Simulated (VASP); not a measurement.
Runs of VASP 6.6.1 on MgCd5O6. The structure is that of space group P-3m1 (No. 164), or close to it. The cells are those of the table. 

| task | potentials or basis | spin | cell | cutoff (eV) | second run | gap on the mesh (eV) | pressure (GPa) | moment (μB) | largest force (eV/Å) |
| --- | --- | --- | --- | --- | --- | --- | --- | --- | --- |
| single point | VASP PAW PBE potentials, release 64 (Mg, Cd, O) | off | a = 3.303, b = 3.303, c = 16.396 Å, angles 90.0, 90.0, 120.0°, 12 atoms | 520 | - | none | 1.0 | - | 0.09 |
| single point | VASP PAW PBE potentials, release 64 (Mg, Cd, O) | collinear, ferromagnetic start | a = 3.560, b = 3.560, c = 17.439 Å, angles 90.0, 90.0, 120.0°, 12 atoms | 520 | - | none | -15.6 | 0.00 | 0.89 |
| single point | VASP PAW PBE potentials, release 64 (Mg, Cd, O) | collinear, ferromagnetic start | a = 3.303, b = 3.303, c = 16.396 Å, angles 90.0, 90.0, 120.0°, 12 atoms | 520 | - | none | 1.0 | 0.00 | 0.09 |
| single point | VASP PAW PBE potentials, release 64 (Mg, Cd, O) | off | a = 3.560, b = 3.560, c = 17.439 Å, angles 90.0, 90.0, 120.0°, 12 atoms | 520 | - | none | -15.6 | - | 0.89 |
| single point | VASP PAW PBE potentials, release 64 (Mg_sv, Cd_sv_GW, O) | off | a = 3.303, b = 3.303, c = 16.396 Å, angles 90.0, 90.0, 120.0°, 12 atoms | 600 | valence_matched | none | (a) | - | 0.01 |
| relaxation of cell and atoms | VASP PAW PBE potentials, release 64 (Mg, Cd, O) | off | relaxed from a = 3.560, b = 3.560, c = 17.439 Å, angles 90.0, 90.0, 120.0°, 12 atoms | 600 | - | none | -0.3 | - | 0.03 |

Alike in all rows: level PBE; k mesh 6 × 6 × 1; smearing gaussian 0.1 eV.

Q: Estimate the missing entries.

A: (a) -0.7.

Caveats: all runs use coarse meshes; the cutoff is under 1.25 times the usual one of these potentials, so pressure, stress and relaxed cells hold a basis-set (Pulay) error (some runs).

A k mesh can miss the band edges, and the runs leave out spin-orbit coupling on Cd.

A gap of «none» marks levels without a gap at the run's occupations.

The runs don't all hold the same shells in valence.

A second look at the settings:

There is a fault in the input of one of the VASP runs behind these results (MgCd5O6, PBE, 6×6×1 mesh, Mg_sv Cd_sv_GW). ENCUT = 600 eV leaves little margin over the default cutoff (ENMAX) of the Mg_sv potential. An incomplete basis shows most in the stress, where it acts as a false pressure (Pulay stress), and so also in a relaxed cell. The usual choice for stresses is about 1.3 times the largest ENMAX.

The run was repeated with this line in the INCAR, all else as before:

```
ENCUT = 650
```

|  | first run | second run |
| --- | --- | --- |
| pressure (GPa) | -0.73 | -0.35 |

With the change the pressure rises by 0.38 GPa. As far as this setting goes, the second run's values are the better ones. The other settings and the input cell are as before, and weren't tested.

Both runs used VASP 6.6.1, the later one in a build with local bug fixes that don't change this comparison. The second took 159 s on one core of an Intel Xeon 6975P-C, on a shared host.

Launch command of the runs: `mpirun -np 1 vasp_std > vasp.out`
